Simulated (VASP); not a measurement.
# Quasiparticle energies of ZnSe (Stilleite) in VASP, part 3 of 3

How does the gap of ZnSe (Stilleite) change from the starting functional to GW? The cell is of the zinc-blende type, one of the forms listed for this formula, which need not be the common one. The start is a cell from a database of measured crystal structures.

VASP 6.6.1, plane waves and PAW; the level of theory is named at each step.

So far, quasiparticle gap on the mesh (eV): step 4 (G0W0, k-mesh 4×4×4) 2.39; step 7 (k-mesh 6×6×6) 2.45. Also gap on the k-mesh (eV): step 3 (empty bands, k-mesh 4×4×4) 1.27; step 5 (ground state, k-mesh 6×6×6) 1.28; step 8 (ground state, k-mesh 8×8×8) 1.28.

## Step 9: Empty bands, k-mesh 8×8×8

Level of this step: PBE; plane waves and PAW (Zn_GW, Se_GW) (VASP).

The empty bands are made again, for the run that follows.

Input file INCAR:

```
SYSTEM = ZnSe
PREC = Accurate
ENCUT = 350
ISMEAR = 0
SIGMA = 0.01
LREAL = .FALSE.
GGA = PE
NBANDS = 104
ALGO = Exact
NELM = 1
LWAVE = .TRUE.
LCHARG = .FALSE.
LOPTICS = .TRUE.
NEDOS = 1000
CSHIFT = 0.1
```

Input file POSCAR:

```
ZnSe
1.0
    0.0000000000      2.8338000000      2.8338000000
    2.8338000000      0.0000000000      2.8338000000
    2.8338000000      2.8338000000      0.0000000000
Zn Se
1 1
Direct
    0.0000000000      0.0000000000      0.0000000000
    0.2500000000      0.2500000000      0.2500000000
```

Input file KPOINTS:

```
Automatic mesh
0
Gamma
8 8 8
0 0 0
```

The projector-augmented-wave data sets are Zn_GW and Se_GW (PBE family, release 64).

On the command line:

```console
$ mpirun -np 8 vasp_std
```

Output:

```text
[... set-up lines as in an earlier step ...]
 entering main loop
       N       E                     dE             d eps       ncg     rms          rms(c)
DIA:   1    -0.602237034307E+01   -0.60224E+01    0.00000E+00     0   0.000E+00
   1 F= -.60223703E+01 E0= -.60223703E+01  d E =-.351925E-16
 writing wavefunctions
 optical routines
 imaginary and real dielectric function
 recalculating local potential from charge density
 direction            1
 direction            2
 direction            3
```

Elapsed: 4.2 s, on 8 MPI ranks of Intel Xeon 6975P-C (Granite Rapids), shared host; peak memory 1.2 GiB.

From OUTCAR (step 9):

```text
  Total        0.5926673      0.5926673      0.5926673     -0.0000000     -0.0000000     -0.0000000
  in kB       20.8633464     20.8633464     20.8633464     -0.0000000     -0.0000000     -0.0000000
  external PRESSURE =      20.8633464 kB  Pullay stress =       0.0000000 kB

 POSITION                                       TOTAL-FORCE (eV/Angst)
 -----------------------------------------------------------------------------------
      0.00000      0.00000      0.00000        -0.000000     -0.000000      0.000000
      1.41690      1.41690      1.41690         0.000000      0.000000     -0.000000
 -----------------------------------------------------------------------------------
    total drift:                               -0.000001     -0.000001      0.000000

  FREE ENERGIE OF THE ION-ELECTRON SYSTEM (eV)
  ---------------------------------------------------
  free  energy   TOTEN  =        -6.0223703431 eV

  energy  without entropy=       -6.0223703431  energy(sigma->0) =       -6.02237034

[... 1 part as in an earlier step ...]

[... 2 further parts left out ...]
[key lines of the parts left out:]
E-fermi :   2.6976
```

## Step 10: G0W0, k-mesh 8×8×8

This step: G0W0 on PBE; plane waves and PAW (Zn_GW, Se_GW) (VASP 6.6.1).

The mesh goes to 8×8×8.

Input file INCAR:

```
SYSTEM = ZnSe
PREC = Accurate
ENCUT = 350
ISMEAR = 0
SIGMA = 0.01
LREAL = .FALSE.
GGA = PE
NBANDS = 104
ALGO = EVGW0
NELMGW = 1
ENCUTGW = 100
NOMEGA = 48
PRECFOCK = Fast
NBANDSGW = 24
LWAVE = .FALSE.
LCHARG = .FALSE.
```

POSCAR is that of step 9.

KPOINTS is that of step 9.

On the command line:

```console
$ mpirun -np 8 vasp_std
```

Output:

```text
[banner, memory and clock lines left out]
running    8 mpi-ranks, on    1 nodes
[...]
[... a notice as in an earlier step ...]

 [... a notice as in an earlier step ...]

 LDA part: xc-table for (Slater+PW92), standard interpolation
 found WAVECAR, reading the header
 POSCAR, INCAR and KPOINTS ok, starting setup
[...]
reading WAVECAR
 the WAVECAR file was read successfully
 initial charge from wavefunction
 available memory per node:     68.22 GB, setting MAXMEM to     69861

 The Fermi energy was updated, please check that it is located mid-gap
 values below the HOMO (VB) or above the LUMO (CB) will cause erroneous energies
 E-fermi :   3.2842

 calculate exact exchange contribution
 the WAVEDER file was read successfully
energies w=
    0.000    0.000    0.548    0.000    1.094    0.000    1.635    0.000
    2.170    0.000    2.697    0.000    3.216    0.000    3.726    0.000
    4.225    0.000    4.716    0.000    5.198    0.000    5.672    0.000
[...]
total number of BLAS operations       4664.06 Gflops
NQ=  25    0.5000    0.3750    0.1250,
|.........|.........|.........|.........|.........|.........|.........|.........
 performed      57551000 updates of chi_q(r,r)
 total number of BLAS operations       4914.76 Gflops
NQ=  26   -0.3750    0.3750    0.1250,
|.........|.........|.........|.........|.........|.........|.........|.........
 performed      60982000 updates of chi_q(r,r)
 total number of BLAS operations       5211.67 Gflops
NQ=  27   -0.2500    0.3750    0.1250,
|.........|.........|.........|.........|.........|.........|.........|.........
 performed      63814000 updates of chi_q(r,r)
 total number of BLAS operations       5475.97 Gflops
NQ=  28   -0.3750    0.5000    0.1250,
|.........|.........|.........|.........|.........|.........|.........|.........
 performed      66072000 updates of chi_q(r,r)
 total number of BLAS operations       5671.37 Gflops
NQ=  29   -0.2500    0.5000    0.2500,
|.........|.........|.........|.........|.........|.........|.........|.........
 performed      67726000 updates of chi_q(r,r)
 total number of BLAS operations       5825.74 Gflops
 resolving degeneracies of screened two electron integrals

 calculate QP shifts <psi_nk| G(iteration)W_0 |psi_nk>: iteration 1
 entering main loop
```

It took 3.2 min on 8 MPI ranks; peak memory 3.2 GiB.

Parts of OUTCAR (step 10):

```text
 QP shifts <psi_nk| G(iteration)W_0 |psi_nk>: iteration 1
 for sc-GW calculations column KS-energies equals QP-energies in previous step
 and V_xc(KS)=  KS-energies - (<T + V_ion + V_H > + <T+V_H+V_ion>^1  + <V_x>^1)
 k-point   1 :       0.0000    0.0000    0.0000
  band No.  KS-energies  QP-energies   sigma(KS)   V_xc(KS)     V^pw_x(r,r')   Z            occupation Imag(sigma)
    ...
      6      -3.5230      -5.4130     -23.2755     -20.5046     -31.9431       0.6821       2.0000       0.1762
      7       2.6451       1.9680     -14.4534     -13.5689     -16.4017       0.7655       2.0000       0.0688
      8       2.6451       1.9680     -14.4534     -13.5689     -16.4017       0.7655       2.0000       0.0688
      9       2.6451       1.9680     -14.4534     -13.5689     -16.4017       0.7655       2.0000       0.0688
     10       3.9233       4.4286      -9.7158     -10.3525      -6.4682       0.7936       0.0000      -0.0569
     11       8.4451       8.8088      -9.2900      -9.7590      -5.1053       0.7752       0.0000      -0.0993
     12       8.4451       8.8088      -9.2900      -9.7590      -5.1053       0.7752       0.0000      -0.0993
     13       8.4451       8.8088      -9.2900      -9.7590      -5.1053       0.7752       0.0000      -0.0993
    ...

[... 1 part as in an earlier step ...]

[... 2 further parts left out ...]
[key lines of the parts left out:]
E-fermi :   3.2842
```

The gap is now 2.461 eV, +9 meV against the GW run before. Spin-orbit coupling is left out.

## Step 11: Summary

This step: GW series: G0W0 on PBE; plane waves and PAW (VASP 6.6.1).

No new run; the numbers come from the runs before.

Cost is wall time times ranks on a shared host, with the step that makes the empty bands. GW runs:

```csv
level,bands,ENCUTGW (eV),NOMEGA,k mesh,starting gap (eV),quasiparticle gap (eV),direct gap (eV),cost (core minutes)
G0W0,104,100,48,4x4x4,1.266,2.394,2.394,1.31
G0W0,104,100,48,6x6x6,1.277,2.451,2.451,6.48
G0W0,104,100,48,8x8x8,1.278,2.461,2.461,25.89
```

## Step 12: What came out

```
G0W0 on PBE, 104 bands, ENCUTGW 100 eV, NOMEGA 48, mesh 8×8×8 : 1.278 → 2.461 eV
G0W0 on PBE, 104 bands, ENCUTGW 100 eV, NOMEGA 48, mesh 4×4×4 : 1.266 → 2.394 eV
```

In words: G0W0 gives a quasiparticle gap of 2.461 eV on the mesh, 1.18 eV over the PBE gap on the same mesh. On mesh and path the starting valence top lies at Γ and the conduction bottom at Γ, so the starting gap is direct. Both points lie on the GW mesh. The steps of the series move the gap by +58, +9 meV; the last costs 4.0 times the one before. The last step lies within a tolerance of 30 meV, picked for this account, and the last two together move the gap by +67 meV. Every mesh holds the starting band edges. Bands and response cutoff weren't varied. In Zn_GW the d shell is in the valence without all the semicore s and p states of the same shell; those stay frozen in the core, and how far that moves the GW gap wasn't tested here. Spin-orbit coupling is left out; with Zn and Se in the cell it can split or shift band edges, by an amount that depends on which atoms form them and isn't tested here. Not tabulated here, as repeats of values shown or as unfit to read for their mesh, reference level or band range: eps2 curves (empty bands); eps1 curves and static values (empty bands); gaps (empty bands).

## Correction: the frequency grid was too coarse

The main run discussed here is shown in an earlier part, not in this one.

The frequency grid of the run of G0W0 on PBE for ZnSe with 104 bands and a gap of 2.394 eV drew no warning, which doesn't mean that it is fine enough. The input set NOMEGA = 48 and nothing else about the grid, which reaches 181 eV with a spacing of 0.48 eV near 10 eV. A coarse grid also brings a wide broadening, because the default CSHIFT goes as OMEGAMAX/NOMEGA, and that shifts the quasiparticle levels.

The rerun takes more frequencies, sets the end of the grid's dense part (OMEGAMAX), and fixes CSHIFT so that grid and broadening can be tested one at a time. After a fresh ground state and empty bands, the GW step runs with these changes:

```diff
-NOMEGA = 48
+NOMEGA = 384
+MAXMEM = 1400
+OMEGAMAX = 30
+CSHIFT = 0.2
```

MAXMEM only caps each rank's memory. Started by `mpirun -np 4 vasp_std`, it gives these band edges in OUTCAR:

```text
 k-point   1 :       0.0000    0.0000    0.0000
  band No.  KS-energies  QP-energies   sigma(KS)   V_xc(KS)     V^pw_x(r,r')   Z            occupation Imag(sigma)
    ...
      9       2.6760       2.0534     -14.3969     -13.5650     -16.6356       0.7485       2.0000       0.0376
     10       3.9417       4.4113      -9.7386     -10.3488      -6.0456       0.7696       0.0000      -0.0483
```

One finer run alone wouldn't show convergence, so it is part of a series:

| run | NOMEGA | OMEGAMAX (eV) | CSHIFT (eV) | spacing near 10 eV (eV) | gap (eV) | wall time |
| --- | --- | --- | --- | --- | --- | --- |
| first run | 48 | default | default | 0.48 | 2.394 | 8 s |
| the same again | 48 | default | default | 0.48 | 2.394 | 27 s |
| test | 192 | 30 | 0.4 | 0.29 | 2.393 | 31 s |
| test | 192 | 30 | 0.2 | 0.29 | 2.358 | 30 s |
| rerun | 384 | 30 | 0.2 | 0.15 | 2.358 | 37 s |
| test | 384 | 30 | 0.1 | 0.15 | 2.351 | 36 s |

Doubling the grid from 192 to 384 points moves the gap by under 1 meV. Halving the broadening from 0.4 to 0.2 eV moves it by 35 meV, and halving it again by 7 meV. That leaves about 0.02 eV of doubt from the frequency integration. The first run was on 8 MPI ranks of Intel Xeon 6975P-C (Granite Rapids), shared host. The new runs used another build of VASP 6.6.1, on 4 MPI ranks of AMD EPYC (Zen 3) in a virtual machine, shared host.

Each of these GW runs was repeated in this way:

| run | first gap (eV) | rerun (eV) | change (eV) | NOMEGA | last doubling (eV) | wall time, on various hosts |
| --- | --- | --- | --- | --- | --- | --- |
| G0W0 on PBE, 4×4×4 mesh | 2.394 | 2.358 | -0.036 | 48 → 384 | 0.000 | 8 s (8 ranks) → 37 s (4 ranks) |
| G0W0 on PBE, 6×6×6 mesh | 2.452 | 2.436 | -0.016 | 48 → 384 | 0.000 | 46 s (8 ranks) → 2.5 min (8 ranks) |
| G0W0 on PBE, 8×8×8 mesh (step 10) | 2.461 | 2.454 | -0.006 | 48 → 384 | 0.000 | 3.2 min (8 ranks) → 10 min (8 ranks) |

The coarse grids put every gap too high, by 0.01 to 0.04 eV. The reruns' values replace them. Differences between these gaps change by up to 0.029 eV. Anything else that rests on VASP's first quasiparticle levels still carries the first grid's error. Convergence in the bands, the response cutoff and the k mesh is a separate matter, which this test doesn't settle.

[Lines on the potential files, build, host, timing and source positions are cut from VASP's logs without a mark.]

[Logs are printed without paths, hosts, clocks, repeated set-up lines and the standing remarks that a program may print on its own settings, such as how far it seeks lower states.]

[Hosts, paths, dates, database ids (printed as entryN), source tags and the programs' standing remarks are cut or masked in the printed files.]

[Pressures printed for these runs are not shown converged in the cutoff: they can be off by several GPa and have the wrong sign.]

[In band tables of VASP the shares of atoms and orbitals are scaled to a sum of 1 inside the atoms' spheres.]
